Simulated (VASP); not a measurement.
# K2TiF6 (P-3m1): formation energy of a point defect, part 5 of 7

Aim: the formation energy and local structure of a point defect in K2TiF6 (P-3m1). The start is a computed cell from the Materials Project.

VASP 6.6.1, plane waves and PAW; the level of theory is named at each step.

So far. Step 5 (Reference K): The start already met the threshold, so nothing moved. Step 5 (Reference K): Energy at zero smearing: -1.11341 eV.

**6. Relaxing the defect, spin collinear, charge 0**

This step: PBEsol, spin-polarised, with small moments to start from; plane waves and PAW (K_pv, Ti, F) (VASP 6.6.1).

System of this step: K13Ti5F36 (K_Ti). The cell holds 54 atoms: 13 K, 5 Ti and 36 F. Its edges and angles: a = 9.961 Å, b = 9.961 Å, c = 9.306 Å, α = 90.0°, β = 90.0°, γ = 120.0°. It derives from K2TiF6 (K2TiF6 (P-3m1)). Nearest the centre at fractional (0.333, 0.667, 0.500): K13 at 0.04 Å, F23 at 1.81 Å, F25 at 1.82 Å, F49 at 1.85 Å, F20 at 1.86 Å, F53 at 1.87 Å, F47 at 1.92 Å, K2 at 3.60 Å.

Atoms within 3.3 Å of the defect's centre start slightly displaced, with symmetry off, so that a distortion can develop. The atoms relax at the host's fixed cell.

Input file INCAR:

```
SYSTEM = K13Ti5F36
PREC = Normal
ENCUT = 400
EDIFF = 1E-05
NELM = 120
ISMEAR = 0
SIGMA = 0.05
LREAL = Auto
ALGO = Fast
GGA = PS
ISPIN = 2
MAGMOM = 0 0 0 0 0 0 0 0 0 0 0 0 0.6 0 0 0 0 0 0 0 0 0 0.6 0 0.6 0 0 0 0 0 0 0 0 0 0 0 0 0 0 0 0 0 0 0 0 0 0 0 0.6 0 0 0 0 0
LMAXMIX = 4
LORBIT = 11
LWAVE = True
LCHARG = .TRUE.
NCORE = 4
IBRION = 2
NSW = 50
ISIF = 2
EDIFFG = -0.03
POTIM = 0.4
MAXMIX = 40
ISYM = 0
```

Input file POSCAR:

```
K13Ti5F36
1.0
    8.6266087546      4.9805748478      0.0000000000
   -8.6266087547      4.9805748478      0.0000000000
    0.0000000000      0.0000000000      9.3061809986
K Ti F
13 5 36
Direct
    0.0000000000      0.6666666700      0.3499948200
    0.3333333300      0.3333333400      0.3499948200
    0.6666666700      0.0000000000      0.3499948200
    0.0000000000      0.3333333300      0.1500051800
    0.3333333300      1.0000000000      0.1500051800
    0.6666666700      0.6666666600      0.1500051800
    0.0000000000      0.6666666700      0.8499948200
    0.3333333300      0.3333333400      0.8499948200
    0.6666666700      0.0000000000      0.8499948200
    0.0000000000      0.3333333300      0.6500051800
    0.3333333300      1.0000000000      0.6500051800
    0.6666666700      0.6666666600      0.6500051800
    0.3298119900      0.6637166800      0.5028143900
    0.0000000000      0.0000000000      0.0000000000
    0.3333333300      0.6666666700      0.0000000000
    0.6666666700      0.3333333300      0.0000000000
    0.0000000000      0.0000000000      0.5000000000
    0.6666666700      0.3333333300      0.5000000000
    0.1570850800      0.0000000000      0.3871796900
    0.4880329100      0.6677922200      0.3866664100
    0.8237517400      0.3333333300      0.3871796900
    0.0000000000      0.1570850800      0.3871796900
    0.3321381900      0.8173630300      0.3920600800
    0.6666666700      0.4904184100      0.3871796900
    0.1800935300      0.5145185600      0.3934989100
    0.5095815900      0.1762482600      0.3871796900
    0.8429149200      0.8429149200      0.3871796900
    0.1570850800      0.1570850800      0.1128203100
    0.4904184100      0.8237517400      0.1128203100
    0.8237517400      0.4904184100      0.1128203100
    0.1762482600      0.6666666700      0.1128203100
    0.5095815900      0.3333333300      0.1128203100
    0.8429149200      0.0000000000      0.1128203100
    0.0000000000      0.8429149200      0.1128203100
    0.3333333300      0.5095815900      0.1128203100
    0.6666666700      0.1762482600      0.1128203100
    0.1570850800      0.0000000000      0.8871796900
    0.4904184100      0.6666666700      0.8871796900
    0.8237517400      0.3333333300      0.8871796900
    0.0000000000      0.1570850800      0.8871796900
    0.3333333300      0.8237517400      0.8871796900
    0.6666666700      0.4904184100      0.8871796900
    0.1762482600      0.5095815900      0.8871796900
    0.5095815900      0.1762482600      0.8871796900
    0.8429149200      0.8429149200      0.8871796900
    0.1570850800      0.1570850800      0.6128203100
    0.4900060300      0.8315649800      0.6139151300
    0.8237517400      0.4904184100      0.6128203100
    0.1757227200      0.6650303300      0.6066900700
    0.5095815900      0.3333333300      0.6128203100
    0.8429149200      0.0000000000      0.6128203100
    0.0000000000      0.8429149200      0.6128203100
    0.3335367100      0.5087393000      0.6089979400
    0.6666666700      0.1762482600      0.6128203100
```

Input file KPOINTS:

```
Automatic mesh
0
Gamma
2 2 1
0 0 0
```

PAW data sets: K_pv, Ti and F (PBE family, release 64).

Launch:

```console
> mpirun -np 4 vasp_std
```

Log:

```text
[banner, memory and clock lines left out]
running    4 mpi-ranks, on    1 nodes
[...]
[... a notice as in an earlier step ...]

 LDA part: xc-table for (Slater+PW92), standard interpolation
|                                                                             |
|           W    W    AA    RRRRR   N    N  II  N    N   GGGG   !!!           |
|           W    W   A  A   R    R  NN   N  II  NN   N  G    G  !!!           |
|           W    W  A    A  R    R  N N  N  II  N N  N  G       !!!           |
|           W WW W  AAAAAA  RRRRR   N  N N  II  N  N N  G  GGG   !            |
|           WW  WW  A    A  R   R   N   NN  II  N   NN  G    G                |
|           W    W  A    A  R    R  N    N  II  N    N   GGGG   !!!           |
|                                                                             |
|     The distance between some ions is very small. Please check the          |
|     nearest-neighbor list in the OUTCAR file.                               |
|     I HOPE YOU KNOW WHAT YOU ARE DOING!                                     |
|                                                                             |

 POSCAR, INCAR and KPOINTS ok, starting setup
[...]
entering main loop
       N       E                     dE             d eps       ncg     rms          rms(c)
DAV:   1     0.403146632929E+04    0.40315E+04   -0.14648E+05  3520   0.134E+03
DAV:   2     0.343986415320E+03   -0.36875E+04   -0.35064E+04  4016   0.407E+02
DAV:   3    -0.298963033366E+03   -0.64295E+03   -0.63499E+03  3864   0.178E+02
DAV:   4    -0.323797232153E+03   -0.24834E+02   -0.24648E+02  3936   0.373E+01
[...]
RMM:  16    -0.276298075125E+03    0.11582E-03   -0.68304E-04  3531   0.586E-02    0.559E-02
RMM:  17    -0.276298061121E+03    0.14004E-04   -0.12375E-04  3132   0.261E-02    0.223E-02
RMM:  18    -0.276298053199E+03    0.79220E-05   -0.58272E-05  2856   0.170E-02
   1 F= -.27629805E+03 E0= -.27629805E+03  d E =-.276298E+03  mag=     3.0000
[... from here on, the cycles between the ionic steps are left out ...]
   2 F= -.28253377E+03 E0= -.28253356E+03  d E =-.623572E+01  mag=     3.0020
   3 F= -.28259938E+03 E0= -.28259860E+03  d E =-.630132E+01  mag=     2.9993
   4 F= -.28267175E+03 E0= -.28266881E+03  d E =-.637370E+01  mag=     3.0010
   5 F= -.28393572E+03 E0= -.28392940E+03  d E =-.126397E+01  mag=     2.9998
   6 F= -.28393582E+03 E0= -.28392908E+03  d E =-.126406E+01  mag=     2.9998
[... 9 lines left out ...]
  16 F= -.28441828E+03 E0= -.28441132E+03  d E =-.102616E-01  mag=     3.0000
  17 F= -.28442550E+03 E0= -.28441832E+03  d E =-.174860E-01  mag=     3.0000
  18 F= -.28443215E+03 E0= -.28442494E+03  d E =-.664498E-02  mag=     3.0000
  19 F= -.28443819E+03 E0= -.28443097E+03  d E =-.126852E-01  mag=     3.0000
  20 F= -.28444196E+03 E0= -.28443491E+03  d E =-.377418E-02  mag=     3.0000
[...]
hard stop encountered!  aborting job ...
[...]
|     The electronic self-consistency was not achieved in the given           |
[...]
soft stop encountered!  aborting job ...
  21 F= -.28444087E+03 E0= -.28443397E+03  d E =-.138048E-01  mag=     3.0000
 writing wavefunctions
 deleting file STOPCAR
```

Elapsed: 50 min, on 4 MPI ranks of AMD EPYC 7R43, shared host; peak memory 1.2 GiB.

The stop cut the electronic loop of the last step short, so that step is set aside; the step before it may be unsound too where the loop had begun to diverge.

The run met its time limit with a largest force of 0.13 eV/Å at its last finished step, so it is continued.

**7. Going on with the relaxation**

The relaxation goes on from where it stopped.

Edit INCAR of step 6 so:

```diff
@@ -21,3 +21,3 @@
 EDIFFG = -0.03
-POTIM = 0.4
+POTIM = 0.25
 MAXMIX = 40
```

Input file POSCAR:

```
K13Ti5F36
1.0
    8.6266087546      4.9805748478      0.0000000000
   -8.6266087547      4.9805748478      0.0000000000
    0.0000000000      0.0000000000      9.3061809986
K Ti F
13 5 36
Direct
    0.0047892901      0.6666736008      0.3516352710
    0.3329662823      0.3376215596      0.3512993069
    0.6621831310      0.9954945956      0.3515895615
    0.9936193542      0.3269474717      0.1347074709
    0.3333232497      0.0066525400      0.1349700442
    0.6738496446      0.6667202731      0.1341501847
    0.9932971991      0.6667330254      0.8665137674
    0.3332284956      0.3260369627      0.8669612636
    0.6740411182      0.0071260224      0.8677966421
    0.0032830939      0.3361909137      0.6481751444
    0.3325929171      0.9966353389      0.6484160633
    0.6640409102      0.6671803548      0.6484834920
    0.3327355236      0.6666843145      0.5047002727
    0.0003183452      0.9998478484      0.0001459329
    0.3332631971      0.6667713557      0.9994561968
    0.6663540322      0.3334356598      0.0000213479
    0.9997916039      0.9999050869      0.4999595476
    0.6664784730      0.3332876922      0.4990600081
    0.1570352074      0.0031250361      0.3851639597
    0.5449537906      0.6694319152      0.3722144431
    0.8200620858      0.3294974405      0.3850950002
    0.9965975548      0.1535415786      0.3849093229
    0.3315959572      0.8747165634      0.3727984070
    0.6702062550      0.4903734703      0.3853858899
    0.1232137203      0.4565543991      0.3731595388
    0.5094840056      0.1794592885      0.3852816161
    0.8462022792      0.8424396797      0.3849688352
    0.1574590304      0.1573288847      0.1128625851
    0.4899688315      0.8232580161      0.1123931953
    0.8238837700      0.4907460742      0.1127862524
    0.1767378819      0.6664309592      0.1132587475
    0.5095125815      0.3335003968      0.1128268229
    0.8431012516      0.9998588706      0.1126657971
    0.0003413852      0.8426546807      0.1127435883
    0.3333595499      0.5101879510      0.1127884492
    0.6668020784      0.1764584738      0.1128386629
    0.1573764346      0.9996726895      0.8875880775
    0.4898677281      0.6673700952      0.8848512456
    0.8240082521      0.3335916520      0.8876884477
    0.0005736567      0.1573343389      0.8878210090
    0.3319145085      0.8224537677      0.8858795691
    0.6665238755      0.4906978285      0.8875668626
    0.1772309095      0.5101180624      0.8855403603
    0.5095398535      0.1761998274      0.8878337120
    0.8428298180      0.8429649958      0.8877049788
    0.1570859051      0.1527739938      0.6148307254
    0.5424408491      0.8874306110      0.6279871311
    0.8192745426      0.4899473906      0.6152382789
    0.1183896592      0.6647865142      0.6255704912
    0.5098165339      0.3287929671      0.6151364138
    0.8468755196      0.0032699224      0.6147394058
    0.9957465161      0.8427675793      0.6149920868
    0.3343636420      0.4521642160      0.6261824538
    0.6714774688      0.1802136837      0.6153090491
```

KPOINTS is that of step 6.

Launch:

```console
> mpirun -np 4 vasp_std
```

Log:

```text
[... set-up lines as in an earlier step ...]
 entering main loop
       N       E                     dE             d eps       ncg     rms          rms(c)
DAV:   1     0.399663340139E+04    0.39966E+04   -0.14637E+05  3520   0.134E+03
DAV:   2     0.319988919011E+03   -0.36766E+04   -0.34868E+04  4016   0.406E+02
DAV:   3    -0.307498936217E+03   -0.62749E+03   -0.62196E+03  3824   0.175E+02
DAV:   4    -0.330275148835E+03   -0.22776E+02   -0.22328E+02  3928   0.360E+01
[...]
RMM:  71    -0.284246085102E+03   -0.18654E-04   -0.36677E-05  2279   0.169E-02    0.845E-02
RMM:  72    -0.284246125500E+03   -0.40398E-04   -0.11647E-05  1961   0.127E-02    0.872E-02
RMM:  73    -0.284246120951E+03    0.45489E-05   -0.37673E-06  1885   0.671E-03
   1 F= -.28424612E+03 E0= -.28421266E+03  d E =-.284246E+03  mag=     0.0467
[... from here on, the cycles between the ionic steps are left out ...]
   2 F= -.28425022E+03 E0= -.28421690E+03  d E =-.409869E-02  mag=     0.0465
   3 F= -.28425403E+03 E0= -.28422102E+03  d E =-.790701E-02  mag=     0.0459
   4 F= -.28425669E+03 E0= -.28422379E+03  d E =-.265836E-02  mag=     0.0423
   5 F= -.28425896E+03 E0= -.28422630E+03  d E =-.492834E-02  mag=     0.0335
   6 F= -.28425976E+03 E0= -.28422713E+03  d E =-.805975E-03  mag=     0.0348
   7 F= -.28426082E+03 E0= -.28422828E+03  d E =-.186203E-02  mag=     0.0417
   8 F= -.28426158E+03 E0= -.28422909E+03  d E =-.765275E-03  mag=     0.0437
   9 F= -.28426319E+03 E0= -.28423082E+03  d E =-.236988E-02  mag=     0.0510
  10 F= -.28426339E+03 E0= -.28423132E+03  d E =-.257501E-02  mag=     0.0672
  11 F= -.28426380E+03 E0= -.28423159E+03  d E =-.298287E-02  mag=     0.0601
  12 F= -.28426454E+03 E0= -.28423237E+03  d E =-.738483E-03  mag=     0.0626
[...]
hard stop encountered!  aborting job ...
[...]
soft stop encountered!  aborting job ...
  13 F= -.28426637E+03 E0= -.28423434E+03  d E =-.640422E-01  mag=     0.0705
 writing wavefunctions
 deleting file STOPCAR
```

The job ended after 51 min (4 MPI ranks; peak memory 1.2 GiB).

The run was stopped at its time limit, so it gives no result of its own.

**8. The defect cell, charge -1**

This step: PBEsol, no spin polarisation; plane waves and PAW (K_pv, Ti, F) (VASP 6.6.1).

This cell carries charge -1, set by NELECT and balanced by a uniform background.

Input file INCAR:

```
SYSTEM = K13Ti5F36
PREC = Normal
ENCUT = 400
EDIFF = 1E-05
NELM = 120
ISMEAR = 0
SIGMA = 0.05
LREAL = Auto
ALGO = Fast
GGA = PS
NELECT = 364
LORBIT = 11
LWAVE = True
LCHARG = .FALSE.
NCORE = 4
IBRION = 2
NSW = 50
ISIF = 2
EDIFFG = -0.03
POTIM = 0.4
MAXMIX = 40
ISYM = 0
```

Input file POSCAR:

```
K13Ti5F36
1.0
    8.6266087546      4.9805748478      0.0000000000
   -8.6266087547      4.9805748478      0.0000000000
    0.0000000000      0.0000000000      9.3061809986
K Ti F
13 5 36
Direct
    0.0000000000      0.6666666700      0.3499948200
    0.3333333300      0.3333333400      0.3499948200
    0.6666666700      0.0000000000      0.3499948200
    0.0000000000      0.3333333300      0.1500051800
    0.3333333300      1.0000000000      0.1500051800
    0.6666666700      0.6666666600      0.1500051800
    0.0000000000      0.6666666700      0.8499948200
    0.3333333300      0.3333333400      0.8499948200
    0.6666666700      0.0000000000      0.8499948200
    0.0000000000      0.3333333300      0.6500051800
    0.3333333300      1.0000000000      0.6500051800
    0.6666666700      0.6666666600      0.6500051800
    0.3298119900      0.6637166800      0.5028143900
    0.0000000000      0.0000000000      0.0000000000
    0.3333333300      0.6666666700      0.0000000000
    0.6666666700      0.3333333300      0.0000000000
    0.0000000000      0.0000000000      0.5000000000
    0.6666666700      0.3333333300      0.5000000000
    0.1570850800      0.0000000000      0.3871796900
    0.4880329100      0.6677922200      0.3866664100
    0.8237517400      0.3333333300      0.3871796900
    0.0000000000      0.1570850800      0.3871796900
    0.3321381900      0.8173630300      0.3920600800
    0.6666666700      0.4904184100      0.3871796900
    0.1800935300      0.5145185600      0.3934989100
    0.5095815900      0.1762482600      0.3871796900
    0.8429149200      0.8429149200      0.3871796900
    0.1570850800      0.1570850800      0.1128203100
    0.4904184100      0.8237517400      0.1128203100
    0.8237517400      0.4904184100      0.1128203100
    0.1762482600      0.6666666700      0.1128203100
    0.5095815900      0.3333333300      0.1128203100
    0.8429149200      0.0000000000      0.1128203100
    0.0000000000      0.8429149200      0.1128203100
    0.3333333300      0.5095815900      0.1128203100
    0.6666666700      0.1762482600      0.1128203100
    0.1570850800      0.0000000000      0.8871796900
    0.4904184100      0.6666666700      0.8871796900
    0.8237517400      0.3333333300      0.8871796900
    0.0000000000      0.1570850800      0.8871796900
    0.3333333300      0.8237517400      0.8871796900
    0.6666666700      0.4904184100      0.8871796900
    0.1762482600      0.5095815900      0.8871796900
    0.5095815900      0.1762482600      0.8871796900
    0.8429149200      0.8429149200      0.8871796900
    0.1570850800      0.1570850800      0.6128203100
    0.4900060300      0.8315649800      0.6139151300
    0.8237517400      0.4904184100      0.6128203100
    0.1757227200      0.6650303300      0.6066900700
    0.5095815900      0.3333333300      0.6128203100
    0.8429149200      0.0000000000      0.6128203100
    0.0000000000      0.8429149200      0.6128203100
    0.3335367100      0.5087393000      0.6089979400
    0.6666666700      0.1762482600      0.6128203100
```

KPOINTS is that of step 7.

Launch:

```console
> mpirun -np 4 vasp_std
```

Log:

```text
[banner, memory and clock lines left out]
running    4 mpi-ranks, on    1 nodes
[...]
[... a notice as in an earlier step ...]

 LDA part: xc-table for (Slater+PW92), standard interpolation
 [... a notice as in an earlier step ...]

 POSCAR, INCAR and KPOINTS ok, starting setup
[...]
entering main loop
       N       E                     dE             d eps       ncg     rms          rms(c)
DAV:   1     0.405267266487E+04    0.40527E+04   -0.14718E+05  1760   0.135E+03
DAV:   2     0.347228669693E+03   -0.37054E+04   -0.35237E+04  2008   0.408E+02
DAV:   3    -0.303897804460E+03   -0.65113E+03   -0.64417E+03  1912   0.179E+02
DAV:   4    -0.328670618655E+03   -0.24773E+02   -0.24655E+02  1960   0.374E+01
DAV:   5    -0.329271327662E+03   -0.60071E+00   -0.59990E+00  2120   0.649E+00BRMIX: very serious problems
 the old and the new charge density differ
 old charge density:   363.00000 new  364.00006
    0.855E+01
RMM:   6    -0.280315999443E+03    0.48955E+02   -0.17586E+02  1753   0.262E+01    0.404E+01
RMM:   7    -0.281962731110E+03   -0.16467E+01   -0.40044E+01  1805   0.111E+01    0.328E+01
RMM:   8    -0.281362210243E+03    0.60052E+00   -0.10503E+01  1747   0.577E+00    0.241E+01
RMM:   9    -0.277901657725E+03    0.34606E+01   -0.57757E+00  1762   0.400E+00    0.188E+01
[...]
RMM:  43    -0.277430803270E+03   -0.30761E-04   -0.42540E-05  1342   0.155E-02    0.126E-01
RMM:  44    -0.277430851059E+03   -0.47789E-04   -0.15589E-05  1014   0.104E-02    0.632E-02
RMM:  45    -0.277430859357E+03   -0.82979E-05   -0.56723E-06   952   0.566E-03
   1 F= -.27743086E+03 E0= -.27739920E+03  d E =-.277431E+03
[... from here on, the cycles between the ionic steps are left out ...]
   2 F= -.28871832E+03 E0= -.28871022E+03  d E =-.112875E+02
   3 F= -.29030998E+03 E0= -.29030229E+03  d E =-.128791E+02
[...]
hard stop encountered!  aborting job ...
[...]
soft stop encountered!  aborting job ...
   4 F= -.28713361E+03 E0= -.28710730E+03  d E =-.526111E-01
 writing wavefunctions
 deleting file STOPCAR
```

Wall time 50 min (4 MPI ranks); peak memory 0.9 GiB.

The steps of the relaxation:

| step | energy less that of the first step (eV) | largest force (eV/Å) |
| --- | --- | --- |
| 1 | 0.0000 | 12.4353 |
| 2 | -11.2875 | 5.8837 |
| 3 | -12.8791 | 5.2323 |

The atoms that moved most (Å):

| atom | dx | dy | dz | length |
| --- | --- | --- | --- | --- |
| F25 | 0.002 | -0.452 | -0.290 | 0.537 |
| F49 | -0.363 | -0.205 | 0.251 | 0.487 |
| F23 | -0.327 | 0.192 | -0.241 | 0.450 |
| F53 | 0.315 | -0.173 | 0.214 | 0.419 |
| F20 | 0.256 | 0.154 | -0.188 | 0.353 |
| F47 | -0.006 | 0.256 | 0.153 | 0.298 |
| K13 | 0.124 | 0.230 | 0.101 | 0.280 |
| K3 | 0.000 | -0.022 | 0.013 | 0.026 |

The stop cut the electronic loop of the last step short, so that step is set aside; the step before it may be unsound too where the loop had begun to diverge.

The run met its time limit with a largest force of 5.23 eV/Å at its last finished step, so it is continued.

**A fault in the set-up: an ionic step that wasn't self-consistent**

In the relaxation of the cell with charge -1, the electronic cycle of the second ionic step didn't settle within NELM = 120 steps. VASP moves the atoms all the same, and prints that step's energy and forces like any other's.

Below, "first run" is the relaxation of K13Ti5F36 at PBEsol with NELECT = 364. The reruns are single points at that step's positions, with a direct minimisation (ALGO = All), which is slower but steadier than mixing densities. Changes from the first run's INCAR to the rerun's:

```diff
-EDIFF = 1E-05
+EDIFF = 1E-06
-NELM = 120
+NELM = 400
-ALGO = Fast
+ALGO = All
-IBRION = 2
-NSW = 50
-EDIFFG = -0.03
-POTIM = 0.4
-MAXMIX = 40
+ISEARCH = 1
+KPAR = 2
```

KPAR sets how the ranks divide the work, and VASP may round the number of bands up to suit it. Started by `mpirun -np 16 vasp_std`, the last run ends with:

```text
CGA: 101    -0.286519482134E+03   -0.81149E-06   -0.79536E-06   872   0.646E-04  -0.103E-05
 gam= 2.789 g(H,U,f)=  0.103E-04 0.494E-04 0.487E-05 ort(H,U,f) = 0.114E-04-0.108E-04-0.171E-05
 gam= 2.789 trial= 0.096  step=  0.1185 mean=  0.0963
CGA: 102    -0.286519485722E+03   -0.35874E-05   -0.36561E-05   872   0.393E-04  -0.622E-05
 gam= 0.609 g(H,U,f)=  0.502E-05 0.324E-04 0.188E-05 ort(H,U,f) = 0.116E-04-0.171E-04-0.638E-06
 gam= 0.609 trial= 0.099  step=  0.0464 mean=  0.0986
CGA: 103    -0.286519486582E+03   -0.86016E-06   -0.82561E-06   872   0.432E-04  -0.134E-05
 gam= 1.097 g(H,U,f)=  0.414E-05 0.356E-04 0.339E-05 ort(H,U,f) = 0.698E-05-0.767E-05-0.651E-06
 gam= 1.097 trial= 0.093  step=  0.0397 mean=  0.0933
 final diagonalization occupied
   1 F= -.28651949E+03 E0= -.28648332E+03  d E =-.723405E-01
 writing wavefunctions
```

The runs side by side (the first row is the second ionic step, with the whole run's time):

| run | ALGO | EDIFF (eV) | free energy (eV) | largest force (eV/Å) | wall time |
| --- | --- | --- | --- | --- | --- |
| first run | Fast | 1e-05 | -288.718 | 5.88 | 50 min on 4 ranks |
| test | All | 1e-05 | -286.519 | 4.91 | 3.7 min on 16 ranks |
| rerun | All | 1e-06 | -286.519 | 4.91 | 2.8 min on 16 ranks |

The last two rows agree within 0.001 eV and 0.01 eV/Å, so the tabulated values have converged to about that. The first run was on 4 MPI ranks of AMD EPYC 7R43 (Zen 3), shared host. The later ones used another build of VASP 6.6.1, on AMD EPYC (Zen 3 and Zen 4) in virtual machines on shared hosts, so their times compare only roughly.

The free energy goes from -288.718 to -286.519 eV and the largest force goes from 5.88 to 4.91 eV/Å (-16.6 %). The second row of that relaxation's table therefore doesn't hold. Its later rows weren't checked, and may be no better.

(Part 5 of 7 ends here.)

[Lines on the potential files, build, host, timing and source positions are cut from VASP's logs without a mark.]

[Logs are printed without paths, hosts, clocks, repeated set-up lines and the standing remarks that a program may print on its own settings, such as how far it seeks lower states.]

[Hosts, paths, dates, database ids (printed as entryN), source tags and the programs' standing remarks are cut or masked in the printed files.]

[In band tables of VASP the shares of atoms and orbitals are scaled to a sum of 1 inside the atoms' spheres.]

[Runs that stopped without an error message from VASP are left out.]
